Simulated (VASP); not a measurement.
Crystal: Te.

```xyz
4
Lattice="5.0055 0.0000 0.0000 0.0000 8.2983 0.0000 0.0000 0.0000 3.7323" Properties=species:S:1:pos:R:3 pbc="T T T"
Te    0.1026    2.0746    2.3692
Te    4.9029    6.2237    1.3630
Te    2.4001    6.2237    0.5031
Te    2.6054    2.0746    3.2292
```

| Quantity | Value |
| --- | --- |
| Program | VASP 6.6.1 |
| Task | relaxation of cell and atoms |
| Functional | PBE |
| Potentials or basis | VASP PAW PBE potentials, release 64 (Te) |
| Cutoff | 600 eV |
| k mesh | 4 × 2 × 6 |
| Occupations | gaussian, width 0.1 eV |
| Spin | no spin polarisation |

At the start: pressure 6.5 GPa; volume 38.76 Å³/atom.

Q: Where does the relaxation end?

A: Over 64 steps the energy falls by 376.3 meV/atom and the volume is 31.81 Å³/atom (-17.9 %); space group Cmmm (No. 65, to 0.05 Å).

The path:
```tsv
step	energy change (eV)	largest force (eV/Å)	pressure (GPa)	volume (Å³)
1	0.0000	1.0959	6.51	155.03
3	-0.6910	0.2769	-1.66	168.97
5	-0.6949	0.3307	-1.23	167.86
7	-1.0433	0.0649	-0.05	144.79
9	-1.0519	0.0444	0.43	142.01
11	-1.0574	0.0370	-0.16	142.59
13	-1.0586	0.0349	-0.06	141.79
15	-1.0626	0.0389	0.59	137.46
17	-1.0638	0.0453	0.76	136.41
19	-1.0649	0.0487	1.00	135.06
21	-1.0650	0.0484	1.05	134.72
23	-1.0655	0.0462	1.08	134.44
25	-1.0663	0.0352	1.25	133.31
27	-1.0669	0.0364	1.20	133.59
29	-1.0718	0.0332	1.02	133.87
31	-1.0838	0.0906	0.34	135.00
33	-1.0895	0.1740	-0.43	136.41
35	-1.1114	0.2177	-0.27	135.50
37	-1.1172	0.2213	-0.14	134.97
39	-1.1614	0.1844	0.36	132.21
41	-1.1639	0.1620	0.74	130.67
43	-1.1826	0.1505	0.31	131.48
45	-1.2955	0.0337	-1.77	132.37
47	-1.2958	0.0230	-1.68	132.35
49	-1.3139	0.1511	-1.01	128.81
51	-1.3333	0.1527	-0.39	127.31
53	-1.3463	0.1604	0.39	125.63
55	-1.3720	0.2601	-0.03	128.62
57	-1.3839	0.2292	-0.23	129.69
59	-1.4052	0.1813	-0.57	131.42
61	-1.4654	0.0446	-2.01	132.45
63	-1.5047	0.0197	-0.26	127.75
64	-1.5051	0.0261	-0.08	127.26
```

Final structure:
```
Te
1.0
     6.10143    0.00000    0.00000
     0.00000    6.51167    0.00000
     0.00000    0.00000    3.20299
Te
4
Direct
  0.99846 0.25000 0.75330
  0.00154 0.75000 0.24670
  0.50154 0.75000 0.25330
  0.49846 0.25000 0.74670
```

Caveat: the k points lie up to 0.48 Å⁻¹ apart in the final cell; the volume moved by over 15 % at a fixed basis, so the end points are rough; this functional lacks dispersion, which binds the layers, so the pressure and a relaxed spacing across them are unreliable.

Timing: the PBE cell relaxation behind this (4 atoms in its input) took 26 min of wall time on one MPI rank of Intel Xeon Platinum 8488C (Sapphire Rapids). Launch command: `mpirun -np 1 vasp_std > vasp.out`. The host was shared with other jobs, which can slow a run.

A closer look at the VASP input:

There is a warning in the output of the VASP run above:

```
Your highest band is occupied at some k-points! Unless you are
performing a calculation for an insulator or semiconductor, without
unoccupied bands, you have included TOO FEW BANDS!! Please increase
the parameter NBANDS in file INCAR to ensure that the highest band
is unoccupied at all k-points. It is always recommended to include
a few unoccupied bands to accelerate the convergence of
molecular-dynamics runs (even for insulators or semiconductors),
since the presence of unoccupied bands improves wavefunction
prediction and helps to suppress 'band-crossings'.
```

With 16 bands the highest one wasn't always empty. A run without an empty band can't tell whether further states should be occupied, and if they should, its results are off.

The run was repeated with this line in the INCAR, all else as before:

```
NBANDS = 23
```

The warning no longer appears.

|  | first run | second run |
| --- | --- | --- |
| energy per atom, σ → 0 (eV) | -2.9819 | -2.9421 |
| relaxed volume per atom (Å³) | 31.81 | 31.82 |
| relaxed length of the first cell vector (Å) | 6.101 | 6.195 |
| relaxed length of the second cell vector (Å) | 6.512 | 6.509 |
| relaxed length of the third cell vector (Å) | 3.203 | 3.157 |

With the change the energy per atom rises by 0.0398 eV. The second run ends at a higher free energy than the first, so it may have settled in another state. The second run ends far from its input cell, whose plane waves it kept, so it should be relaxed again from there. The other settings and the input cell are as before, and weren't tested.

Both runs used VASP 6.6.1, the later one in a build with local bug fixes that don't change this comparison. The second took 26 min on one core of an Intel Xeon 6975P-C, on a shared host.
